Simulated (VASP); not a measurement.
# YTiO3: structure and properties in VASP, part 6 of 7

Aim: relax YTiO3 with r2SCAN, compute its properties on that cell and hold them against experiment. The start is a cell from a database of measured crystal structures.

VASP 6.6.1, plane waves and PAW; the level of theory is named at each step.

Still holding for the runs below: This run has no spin polarisation, although Ti can carry a moment.

So far. Step 12 (Volume scan with r2SCAN (run 7)): The pressure falls from -7.51 to -10.71 GPa. The parabola predicted -10.62 GPa, +0.09 GPa off. Step 14 (Fit for r2SCAN): The fitted volume lies +0.11 % from the relaxed one. At a finite cutoff and mesh the minimum of the energy and the zero of the stress don't quite coincide, and the relaxation stops at a threshold. The relaxed cell has a, b, c = 5.656, 7.628, 5.304 Å (conventional setting).

### 15. Independent-particle dielectric function (r2SCAN)

This step: r2SCAN, no spin polarisation; plane waves and PAW (Y_sv, Ti_sv, O) (VASP 6.6.1).

LOPTICS sums transitions from filled to empty bands. The mesh is finer than in the run before. NBANDS is raised for it.

Input file INCAR:

```
SYSTEM = YTiO3
PREC = Accurate
ENCUT = 520
EDIFF = 1E-06
NELM = 100
ISMEAR = 0
SIGMA = 0.05
LREAL = .FALSE.
ALGO = Normal
METAGGA = R2SCAN
LASPH = .TRUE.
NBANDS = 242
LORBIT = 11
LWAVE = .FALSE.
LCHARG = .FALSE.
KPAR = 8
LOPTICS = .TRUE.
NEDOS = 1500
CSHIFT = 0.1
```

Input file POSCAR:

```
YTiO3
1.0
    5.6560818212      0.0000000000      0.0000000000
    0.0000000000      7.6276698289      0.0000000000
    0.0000000000      0.0000000000      5.3042975523
Y Ti O
4 4 12
Direct
    0.0736439628      0.2500000000      0.9804170604
    0.4263560372      0.7500000000      0.4804170604
    0.5736439628      0.2500000000      0.5195829396
    0.9263560372      0.7500000000      0.0195829396
    0.5000000000      0.0000000000      0.0000000000
    0.0000000000      0.0000000000      0.5000000000
    0.0000000000      0.5000000000      0.5000000000
    0.5000000000      0.5000000000      0.0000000000
    0.4624228370      0.2500000000      0.1111605575
    0.0375771630      0.7500000000      0.6111605575
    0.9624228370      0.2500000000      0.3888394425
    0.5375771630      0.7500000000      0.8888394425
    0.3018399079      0.0570166508      0.6897444605
    0.1981600921      0.9429833492      0.1897444605
    0.8018399079      0.4429833492      0.8102555395
    0.6981600921      0.5570166508      0.3102555395
    0.6981600921      0.9429833492      0.3102555395
    0.8018399079      0.0570166508      0.8102555395
    0.1981600921      0.5570166508      0.1897444605
    0.3018399079      0.4429833492      0.6897444605
```

Input file KPOINTS:

```
Automatic mesh
0
Gamma
7 5 8
0 0 0
```

The projector-augmented-wave data sets are Y_sv, Ti_sv and O (PBE family, release 64).

Started as:

```console
$ mpirun -np 8 vasp_std
```

What it wrote:

```text
[... set-up lines as in an earlier step ...]
 entering main loop
       N       E                     dE             d eps       ncg     rms          rms(c)
DAV:   1     0.165210723951E+04    0.16521E+04   -0.59195E+04 29048   0.779E+02
DAV:   2    -0.130171873731E+03   -0.17823E+04   -0.16082E+04 29040   0.268E+02
DAV:   3    -0.346359161169E+03   -0.21619E+03   -0.20397E+03 37034   0.920E+01
DAV:   4    -0.361199292952E+03   -0.14840E+02   -0.14323E+02 38992   0.197E+01
DAV:   5    -0.361623858338E+03   -0.42457E+00   -0.42414E+00 34488   0.367E+00    0.708E+01
DAV:   6    -0.273994978642E+03    0.87629E+02   -0.27620E+01 38352   0.294E+01    0.480E+01
DAV:   7    -0.274819254751E+03   -0.82428E+00   -0.11339E+01 33104   0.902E+00    0.352E+01
DAV:   8    -0.274902526502E+03   -0.83272E-01   -0.88224E-01 34128   0.328E+00    0.379E+00
DAV:   9    -0.274866721403E+03    0.35805E-01   -0.23195E-01 32504   0.128E+00    0.181E+00
DAV:  10    -0.274863975794E+03    0.27456E-02   -0.15647E-02 32920   0.327E-01    0.773E-01
DAV:  11    -0.274862715302E+03    0.12605E-02   -0.14831E-03 35544   0.160E-01    0.119E-01
DAV:  12    -0.274862799018E+03   -0.83716E-04   -0.30114E-04 33600   0.460E-02    0.708E-02
DAV:  13    -0.274862853313E+03   -0.54296E-04   -0.97107E-05 33624   0.247E-02    0.143E-02
DAV:  14    -0.274862855782E+03   -0.24690E-05   -0.53747E-06 33312   0.622E-03    0.629E-03
DAV:  15    -0.274862858521E+03   -0.27388E-05   -0.10036E-06 26280   0.296E-03    0.223E-03
DAV:  16    -0.274862858562E+03   -0.41218E-07   -0.14338E-07 17688   0.132E-03
   1 F= -.27486286E+03 E0= -.27485358E+03  d E =-.185559E-01
 optical routines
 imaginary and real dielectric function
 direction            1
 direction            2
 direction            3
```

It took 19 min on 8 MPI ranks of Intel Xeon 6975P-C (Granite Rapids), shared host; peak memory 32 GiB.

OUTCAR, selected parts (step 15):

```text
   k-points           NKPTS =     60   k-points in BZ     NKDIM =     60   number of bands    NBANDS=    242

   NELECT =     164.0000    total number of electrons

 E-fermi :   8.1755

 k-point     1 :       0.0000    0.0000    0.0000
  band No.  band energies     occupation
    ...
     80       3.6478      2.00000
     81       7.5609      2.00000
     82       7.7304      2.00000
     83       7.7453      2.00000
     84       8.1274      1.82613
     85       8.3466      0.00000
     86       8.7295      0.00000
     87       8.9018      0.00000
     88       9.0366      0.00000
     89       9.0619      0.00000
    ...

  Total       -0.2998116      0.3106893      0.0109727      0.0000000      0.0000000      0.0000000
  in kB       -2.0990539      2.1752110      0.0768228      0.0000000      0.0000000      0.0000000
  external PRESSURE =       0.0509933 kB  Pullay stress =       0.0000000 kB

 POSITION                                       TOTAL-FORCE (eV/Angst)
 -----------------------------------------------------------------------------------
      0.41654      1.90692      5.20042        -0.004711     -0.000000      0.026255
      2.41150      5.72075      2.54828         0.004711     -0.000000      0.026255
      3.24458      1.90692      2.75602        -0.004711     -0.000000     -0.026255
      5.23955      5.72075      0.10387         0.004711     -0.000000     -0.026255
      2.82804      0.00000      0.00000         0.000000     -0.000000     -0.000000
      0.00000      0.00000      2.65215         0.000000     -0.000000     -0.000000
      0.00000      3.81383      2.65215         0.000000     -0.000000     -0.000000
      2.82804      3.81383      0.00000         0.000000     -0.000000     -0.000000
      2.61550      1.90692      0.58963        -0.008892     -0.000000      0.002279
      0.21254      5.72075      3.24178         0.008892     -0.000000      0.002279
      5.44354      1.90692      2.06252        -0.008892     -0.000000     -0.002279
      3.04058      5.72075      4.71467         0.008892     -0.000000     -0.002279
      1.70723      0.43490      3.65861         0.005915     -0.005970     -0.002647
      1.12081      7.19277      1.00646        -0.005915      0.005970     -0.002647
      4.53527      3.37893      4.29784         0.005915      0.005970      0.002647
      3.94885      4.24874      1.64569        -0.005915     -0.005970      0.002647
      3.94885      7.19277      1.64569        -0.005915      0.005970      0.002647
      4.53527      0.43490      4.29784         0.005915     -0.005970      0.002647
      1.12081      4.24874      1.00646        -0.005915     -0.005970     -0.002647
      1.70723      3.37893      3.65861         0.005915      0.005970     -0.002647
 -----------------------------------------------------------------------------------
    total drift:                               -0.000000      0.000000      0.000000

  FREE ENERGIE OF THE ION-ELECTRON SYSTEM (eV)
  ---------------------------------------------------
  free  energy   TOTEN  =      -274.8628585625 eV

  energy  without entropy=     -274.8443026817  energy(sigma->0) =     -274.85358062

 plasma frequency squared (from intraband transitions) (eV^2)
  --------------------------------------------------------------------------------------
       9.324       0.000       0.000
       0.000       3.554       0.000
       0.000       0.000       3.239

[... 8 parts as in an earlier step ...]

[... 8 further parts left out ...]
```

These are independent-particle spectra without excitons or local fields, and fine structure depends on the mesh and on CSHIFT. The intraband (Drude) part is not in this spectrum.

This step gave:

| Property | Result |
| --- | --- |
| bands | 242 |
| irreducible k-points | 60 |
| free energy (TOTEN) | -274.8629 eV |
| energy at zero smearing | -274.8536 eV |
| Fermi energy | 8.175 eV |
| pressure | 0.005099 GPa |

The imaginary dielectric function has structure finer than the step of the table below, so its rows give means over 1 eV, whole bins alone (the curve runs from 0 to 25.0 eV). Peaks (eV: height): xx 0.2: 50.0, 8.8: 6.60; yy 0.2: 35.0, 9.6: 7.03; zz 0.2: 61.7.

Imaginary dielectric function against photon energy; means over each step:

| photon energy (eV) | xx | yy | zz |
| --- | --- | --- | --- |
| 1 | 7.35 | 6.95 | 5.17 |
| 2 | 0.723 | 0.867 | 1.13 |
| 3 | 1.20 | 1.24 | 1.66 |
| 4 | 0.703 | 0.743 | 0.622 |
| 5 | 1.90 | 1.94 | 2.07 |
| 6 | 4.42 | 4.23 | 3.74 |
| 7 | 3.81 | 3.38 | 3.63 |
| 8 | 5.44 | 5.83 | 6.38 |
| 9 | 6.22 | 6.58 | 6.12 |
| 10 | 5.80 | 5.96 | 5.56 |
| 11 | 3.77 | 3.32 | 3.52 |
| 12 | 1.94 | 1.56 | 2.06 |
| 13 | 1.08 | 0.837 | 1.08 |
| 14 | 0.790 | 0.556 | 0.773 |
| 15 | 0.894 | 0.687 | 0.762 |
| 16 | 0.862 | 0.826 | 0.754 |
| 17 | 0.966 | 1.09 | 0.954 |
| 18 | 1.33 | 1.40 | 1.23 |
| 19 | 1.61 | 1.51 | 1.39 |
| 20 | 1.68 | 1.60 | 1.57 |
| 21 | 1.43 | 1.50 | 1.46 |
| 22 | 1.25 | 1.41 | 1.36 |
| 23 | 0.979 | 1.11 | 1.22 |
| 24 | 0.894 | 1.03 | 1.03 |

Real dielectric function against photon energy:

```
photon energy (eV)      xx      yy      zz
                 0    94.9    58.5     102
                 1   -1.77  -0.461   0.800
                 2    3.65    4.03    4.70
                 3    4.26    3.91    4.25
                 4    4.98    4.87    4.74
                 5    6.61    6.68    7.21
                 6    4.90    4.74    4.10
                 7    5.30    5.24    6.23
                 8    4.03    4.35    3.69
                 9    1.88    2.31    2.12
                10   0.234   -1.05  -0.592
                11   -1.47   -1.57   -1.48
                12   -1.29   -1.06   -1.03
                13  -0.400  -0.289  -0.480
                14   0.353   0.458   0.282
                15   0.817    1.03   0.711
                16   0.981    1.28    1.05
                17    1.36    1.44    1.34
                18    1.34    1.40    1.30
                19    1.23    1.13    1.25
                20   0.862    1.11    1.13
                21   0.594   0.852   0.910
                22   0.498   0.599   0.675
                23   0.621   0.680   0.832
                24   0.655   0.662   0.552
```

(Continued in part 7 of 7.)

[Lines on the potential files, build, host, timing and source positions are cut from VASP's logs without a mark.]

[Logs are printed without paths, hosts, clocks, repeated set-up lines and the standing remarks that a program may print on its own settings, such as how far it seeks lower states.]

[Hosts, paths, dates, database ids (printed as entryN), source tags and the programs' standing remarks are cut or masked in the printed files.]

[In band tables of VASP the shares of atoms and orbitals are scaled to a sum of 1 inside the atoms' spheres.]
